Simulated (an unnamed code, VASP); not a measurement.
Two plane-wave programs on Cr

File INCAR:

```
SYSTEM = Cr
PREC = Accurate ; ENCUT = 600
EDIFF = 1E-6 ; ISMEAR = -1
SIGMA = 0.1 ; LREAL = .FALSE.
LASPH = .TRUE. ; NELM = 100
ALGO = Normal ; ISIF = 3
LWAVE = .FALSE. ; LCHARG = .FALSE.
GGA = RP ; IBRION = 2
NSW = 80 ; EDIFFG = -0.01
```

The input KPOINTS:

```
Automatic mesh
0
G
  14 14 4
  0 0 0
```

File POSCAR:

```
Cr
1.0
    2.5692592270      0.0000000000      0.0000000000
   -1.2846296135      2.2250437595      0.0000000000
    0.0000000000      0.0000000000      8.3912006354
Cr
4
Direct
    0.0000000000      0.0000000000      0.0000000000
    0.0000000000      0.0000000000      0.5000000000
    0.3333333333      0.6666666667      0.2500000000
    0.6666666667      0.3333333333      0.7500000000
```

Input for the unnamed code:

```yaml
crystal:
  lattice:
    - [2.569259227, 0.0, 0.0]
    - [-1.2846296135, 2.2250437595, 0.0]
    - [0.0, 0.0, 8.3912006354]
  atoms:
    - { symbol: Cr, position: [0.0, 0.0, 0.0] }
    - { symbol: Cr, position: [0.0, 0.0, 0.5] }
    - { symbol: Cr, position: [0.3333333333, 0.6666666667, 0.25] }
    - { symbol: Cr, position: [0.6666666667, 0.3333333333, 0.75] }
hamiltonian:
  xc: rpbe
  pseudopotentials:
    kind: paw
    paw:
      Cr: "pseudopotentials/Cr.paw"
basis:
  ecutwfc: 420
  fft_grid_basis: typed
kpoints:
  mp_grid: { grid: [14, 14, 4], shift: [0, 0, 0] }
magnetization:
  spin_polarized: false
scf:
  occupations: { method: fermi_dirac, width: 0.1 }
relax:
  max_steps: 60
  f_tol: 0.01
  cell: {}
```

Alike in both runs: task relaxation of cell and atoms; functional RPBE; k mesh 14 × 14 × 4; occupations fermi-dirac, width 0.1 eV; no spin polarisation.

```csv
,VASP,unnamed code
version,VASP 6.6.1,unnamed code
potentials or method,"VASP PAW PBE potentials, release 64 (Cr_pv), cutoff 600 eV","plane waves (420 eV) with PAW, scalar-relativistic"
valence electrons in the cell,48,56
```

|  | VASP | unnamed code | unnamed code less VASP |
| --- | --- | --- | --- |
| relaxed volume (Å³/atom) | 12.15 | 12.17 | +0.022 |
| relaxed length of the cell vector where the two differ most in proportion (Å) | 8.849 | 8.854 | +0.0057 |

VASP's potentials were made for PBE, not for RPBE. VASP's potentials hold 48 valence electrons a cell and the unnamed code's 56, so a difference there can come from the potentials and not from the codes.

Noted on VASP's run: too few bands were computed for a metal, which may touch its energy and stress.

Checking the settings:

There is a warning in the output of the VASP run above:

```
Your highest band is occupied at some k-points! Unless you are
performing a calculation for an insulator or semiconductor, without
unoccupied bands, you have included TOO FEW BANDS!! Please increase
the parameter NBANDS in file INCAR to ensure that the highest band
is unoccupied at all k-points. It is always recommended to include
a few unoccupied bands to accelerate the convergence of
molecular-dynamics runs (even for insulators or semiconductors),
since the presence of unoccupied bands improves wavefunction
prediction and helps to suppress 'band-crossings'.
```

With 28 bands the highest one wasn't always empty. A run without an empty band can't tell whether further states should be occupied, and if they should, its results are off.

The run was repeated with this line in the INCAR, all else as before:

```
NBANDS = 40
```

The warning no longer appears.

|  | first run | second run |
| --- | --- | --- |
| relaxed volume per atom (Å³) | 12.15 | 12.15 |
| relaxed length of the third cell vector (Å) | 8.849 | 8.851 |

Here the values hardly move, which could only be known by checking.

Both runs used VASP 6.6.1, the later one in a build with local bug fixes.
